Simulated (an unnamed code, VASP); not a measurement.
## MoSeS: VASP beside the unnamed code

Wanted: the spread between two codes on one cell, functional and k mesh. The cell is taken from a series of runs on this material, whose earlier steps may have relaxed, scaled, displaced or heated it; both programs get it as it stands.

Calculated with the unnamed code; plane waves, with VASP 6.6.1 beside it; PBEsol.

### 1. The starting structure

The cell holds 3 atoms: 1 Mo, 1 S and 1 Se. Cell: a = 3.363 Å, b = 3.363 Å, c = 30.400 Å, α = 90.0°, β = 90.0°, γ = 120.0°. Vacuum lies along c.

As a file:

```cif
data_structure
_symmetry_space_group_name_H-M 'P 1'
_symmetry_Int_Tables_number 1
_cell_length_a 3.3633
_cell_length_b 3.3633
_cell_length_c 30.4000
_cell_angle_alpha 90.000
_cell_angle_beta 90.000
_cell_angle_gamma 120.000
_cell_volume 297.80
loop_
_atom_site_label
_atom_site_type_symbol
_atom_site_fract_x
_atom_site_fract_y
_atom_site_fract_z
_atom_site_occupancy
Mo1 Mo 0.33333 0.66667 0.32971 1
S2 S 0.66667 0.33333 0.37817 1
Se3 Se 0.66667 0.33333 0.27567 1
```

### 2. The unnamed code: zone-centre phonons, PBEsol

The unnamed code runs on its PAW soft_1 files.

Second derivatives magnify differences that forces hide, and they need a tight electronic threshold.

File input.yaml:

```yaml
crystal:
  lattice:
    - [3.3632635976, 0.0, 0.0]
    - [-1.6816317988, 2.9126717151, 0.0]
    - [0.0, 0.0, 30.4]
  atoms:
    - { symbol: Mo, position: [0.3333333333, 0.6666666667, 0.3297120774] }
    - { symbol: S, position: [0.6666666667, 0.3333333333, 0.3781670908] }
    - { symbol: Se, position: [0.6666666667, 0.3333333333, 0.2756734632] }
  periodic: [true, true, false]
kpoints:
  mp_grid: { grid: [12, 12, 1] }
hamiltonian:
  xc: pbesol
  pseudopotentials: { kind: paw, paw: { folder: soft_1 }, xc_functional: pbe }
scf:
  occupations: { method: fixed }
output:
  eigenvalues: true
phonons:
  method: dfpt
```

The run is started by

```sh
dft run input.yaml --threads 4 --pin off --max-ram 16384MiB --backend cpu --events-out ev --progress --plain --runs-dir out
```

Numbers of over 12 decimals in the logs are rounded to 6 here.

What it wrote:

```text
Engine: dft, aarch64-unknown-linux-gnu
Pseudopotentials: kind: paw
Pseudopotential: Mo, paw, valence charge 14, recommended cutoff 420 eV (normal), soft_1/Mo.paw
Pseudopotential: S, paw, valence charge 6, recommended cutoff 420 eV (normal), soft_1/S.paw
Pseudopotential: Se, paw, valence charge 16, recommended cutoff 420 eV (normal), soft_1/Se.paw
Functional definition: PBEsol
  exchange = pbesol_x
  correlation = pbesol_c
Crystal: 3 atoms, lattice volume = 297.801 Å³
Basis set: ecut = 420 eV, 5885 PW (Γ), exchange–correlation on 48×48×432 points (8 copies of the dense FFT grid, shifted against one another)
Bands: 22, of which v1, the nominal top of the filled ones, is band 18 counted from 1 (17 counted from 0)
Symmetry: 6 space group operations
k-points: 43 of 144 (irreducible under 2 space group operations, time reversal used)
Non-local potential: Mo, projectors of the file, l = 0: 3, l = 1: 2, l = 2: 2, l = 3: 1
Non-local potential: S, projectors of the file, l = 0: 2, l = 1: 2, l = 2: 1
Non-local potential: Se, projectors of the file, l = 0: 2, l = 1: 2, l = 2: 3, l = 3: 1
PAW form: soft (Blöchl's): semilocal exchange-correlation on the pseudo side does not see the compensation charge
PAW frozen core: Mo, regenerated for the run's functional, and the local potential with it (the file was generated under x = pbe(κ = 0.804, μ = 0.219515), c = pbe(β = 0.066725))
PAW frozen core: S, regenerated for the run's functional, and the local potential with it (the file was generated under x = pbe(κ = 0.804, μ = 0.219515), c = pbe(β = 0.066725))
PAW frozen core: Se, regenerated for the run's functional, and the local potential with it (the file was generated under x = pbe(κ = 0.804, μ = 0.219515), c = pbe(β = 0.066725))
PAW one-centre angular grid: Mo, 590 points (default); XC on 64 Gauss nodes
PAW one-centre angular grid: S, 110 points (default); XC on 64 Gauss nodes
PAW one-centre angular grid: Se, 590 points (default); XC on 64 Gauss nodes
Initial density: superposition of atomic densities (neutral atoms: chi_scale 0, normalization atom)
Initial wavefunctions: pseudopotential atomic-orbital guess
Functional: x = pbesol(κ = 0.804, μ = 0.123457), c = pbesol(β = 0.046)
SCF iter   1: F=—  HF=-11210.323428 eV  |F-HF|=—  |Δ(HF+E_count)|=         —  Δρ=3.66e-2  dr2=6.52e0  ethr=3.10e-3  ⟨swp⟩=7.9  Hψ=5623  notcnv=0  defer=77
preconditioner: auto → Resta (q_TF=auto, 1.918 Å⁻¹)  ε∞=2.2  [insulator: Δε(μ)=0.976 eV  Ē_g=8.446 eV  n_scr=18 (ndim 8)  ℏωp=9.1 eV  f_vac=0.766  ε∞_Penn≈2.2  vacuum switching on, ρ_ref=5.2e-3 e/Å³]
SCF iter   2: F=—  HF=-11209.975281 eV  |F-HF|=—  |Δ(HF+E_count)|=   3.48e-1  Δρ=3.14e-2  dr2=8.35e0  ethr=3.10e-3  ⟨swp⟩=5.0  Hψ=3067  notcnv=0  defer=77
SCF iter   3: F=—  HF=-11208.953882 eV  |F-HF|=—  |Δ(HF+E_count)|=    1.02e0  Δρ=1.05e-2  dr2=3.23e-1  ethr=3.10e-3  ⟨swp⟩=4.4  Hψ=2466  notcnv=0  defer=74
SCF iter   4: F=—  HF=-11208.902839 eV  |F-HF|=—  |Δ(HF+E_count)|=   5.10e-2  Δρ=3.38e-3  dr2=2.05e-1  ethr=8.96e-4  ⟨swp⟩=3.8  Hψ=2007  notcnv=0  defer=78
SCF iter   5: F=—  HF=-11208.887470 eV  |F-HF|=—  |Δ(HF+E_count)|=   1.54e-2  Δρ=1.96e-3  dr2=2.75e-2  ethr=5.70e-4  ⟨swp⟩=2.8  Hψ=1332  notcnv=0  defer=83
SCF iter   6: F=—  HF=-11208.885332 eV  |F-HF|=—  |Δ(HF+E_count)|=   2.14e-3  Δρ=5.54e-4  dr2=1.87e-3  ethr=7.64e-5  ⟨swp⟩=3.6  Hψ=1881  notcnv=0  defer=86
SCF iter   7: F=—  HF=-11208.885256 eV  |F-HF|=—  |Δ(HF+E_count)|=   7.51e-5  Δρ=1.59e-4  dr2=2.43e-4  ethr=5.19e-6  ⟨swp⟩=3.1  Hψ=2109  notcnv=0  defer=86
SCF iter   8: F=—  HF=-11208.885232 eV  |F-HF|=—  |Δ(HF+E_count)|=   2.40e-5  Δρ=5.96e-5  dr2=1.53e-5  ethr=6.74e-7  ⟨swp⟩=3.9  Hψ=2139  notcnv=0  defer=85
SCF iter   9: F=—  HF=-11208.885240 eV  |F-HF|=—  |Δ(HF+E_count)|=   7.18e-6  Δρ=1.75e-5  dr2=2.02e-6  ethr=4.26e-8  ⟨swp⟩=3.5  Hψ=1939  notcnv=0  defer=84
SCF iter  10: F=—  HF=-11208.885234 eV  |F-HF|=—  |Δ(HF+E_count)|=   5.50e-6  Δρ=3.83e-6  dr2=5.80e-8  ethr=5.62e-9  ⟨swp⟩=3.2  Hψ=1724  notcnv=0  defer=82
SCF iter  11: F=—  HF=-11208.885234 eV  |F-HF|=—  |Δ(HF+E_count)|=   4.86e-8  Δρ=1.09e-6  dr2=3.01e-9  ethr=1.61e-10  ⟨swp⟩=3.4  Hψ=1945  notcnv=0  defer=80
SCF iter  12: F=—  HF=-11208.885234 eV  |F-HF|=—  |Δ(HF+E_count)|=   5.68e-9  Δρ=3.08e-7  dr2=4.78e-10  ethr=8.37e-12  ⟨swp⟩=3.0  Hψ=2021  notcnv=0  defer=79
SCF iter  13: F=-11208.885234 eV  HF=-11208.885234 eV  |F-HF|=1.91e-10  |Δ(HF+E_count)|=   1.18e-9  Δρ=6.60e-8  dr2=5.04e-11  ethr=1.00e-12  ⟨swp⟩=19.4  Hψ=9522  notcnv=0
SCF 1 converged in 13 iterations: F = -11208.885234 eV  dr2 = 5.04e-11
  greatest PAW one-centre occupation: 1.000 electrons in one spin orbital (limit 2), on the Se atom at site 2 (counted from 0), in its partial waves of l = 2
DFPT response loops at Γ: preconditioner auto → none (the input reference at scf.mixing.eps_inf says where Resta's filter doesn't serve); β = 0.50; Broyden in place of MSR1
SCF converged after 13 iterations
Free energy (F): -11208.885234 eV
Harris-Foulkes:  -11208.885234 eV  (|F-HF|=1.91e-10)
Internal energy: -11208.885234 eV  (E = F + TS)
E sigma→0 (E₀):  -11208.885234 eV
Fermi energy:    -5.446413 eV
--- Per-component energies (eV) ---
  E_band       = -1102.221036
  E_kinetic    = 635.210118
  E_local      = -77504.906567  (includes V_loc(G=0)·N_el)
  E_nonlocal   = -167.876289
  E_hartree    = 38342.537934
  E_xc         = -346.410018
  E_vxc        = -390.273479  (∫ρ·V_xc dr)
  E_paw        = -5832.663036  (= ΣΔE_a)
  E_vpaw       = -359.449913  (= ΣTr[D̂ρ^β])
  E_aug_tail   = -0.000326  (compensation charges beyond the density's cutoff)
  E_ewald      = 33663.943249
  E_core_change = 1.279701  (= ΣΔE_core)
  E_smearing   = -0.000000  (= −TS)
  E_closure    = 0.000000  (closes the sum)
  Σ components = -11208.885234   (vs F -11208.885234, Δ=0.00e0)
--- Band table (eV; the first three rows and the last of 43) ---
  k-point 0: bands = [... 14 lower, -7.3151, -7.3151, -7.2468, -5.4464, -3.2358, -3.2358, -2.8448, -2.8448]
  k-point 1: bands = [... 14 lower, -7.7976, -7.4378, -6.8855, -5.5289, -3.4148, -3.1164, -3.0906, -2.9576]
  k-point 2: bands = [... 14 lower, -8.3353, -7.6751, -6.7691, -5.8292, -3.6994, -3.3498, -3.2864, -2.6936]
  k-point 42: bands = [... 14 lower, -8.7510, -8.5986, -7.1973, -6.3564, -4.0906, -3.4966, -2.8508, -1.6919]
--- Phonons (Γ-DFPT): 6 representative perturbations + reference, on 43 of 144 k-points (Σ response iterations 31) ---
  k mesh reduced under 2 symmetry operations, with k and −k counted as one. Each operation leaves every solved perturbation unchanged. A smaller set is not used because it would not reduce the number of displacements times k-points to solve
  ASR residual: 5.966e-5 → 0.000e0 eV/Å²; symmetrization residual: 1.068e-5 eV/Å²
  ASR residual per site (eV/Å²): 3.03e-5 1.72e-6 5.97e-5
  Γ frequencies (cm⁻¹): 0.00 0.00 0.00 197.31 197.31 286.22 329.23 329.23 418.85
  non-analytic LO–TO correction: not included (Born effective charges unavailable; polar crystals: no LO–TO splitting at Γ)
```

Elapsed: 71 s, on 4 threads of Arm Neoverse V1, shared host; peak memory 1.3 GiB.

The column dr2 measures how far the density is from self-consistency, as an energy; F and HF (Harris–Foulkes) agree once it is small.

(Part 1 of 2 ends here.)

[Lines on the potential files, build, host, timing and source positions are cut from VASP's logs without a mark.]

[Logs are printed without paths, hosts, clocks, repeated set-up lines and the standing remarks that a program may print on its own settings, such as how far it seeks lower states.]

[Hosts, paths, dates, database ids (printed as entryN), source tags and the programs' standing remarks are cut or masked in the printed files.]

[VASP runs that did not converge can be left out without a line of their own.]
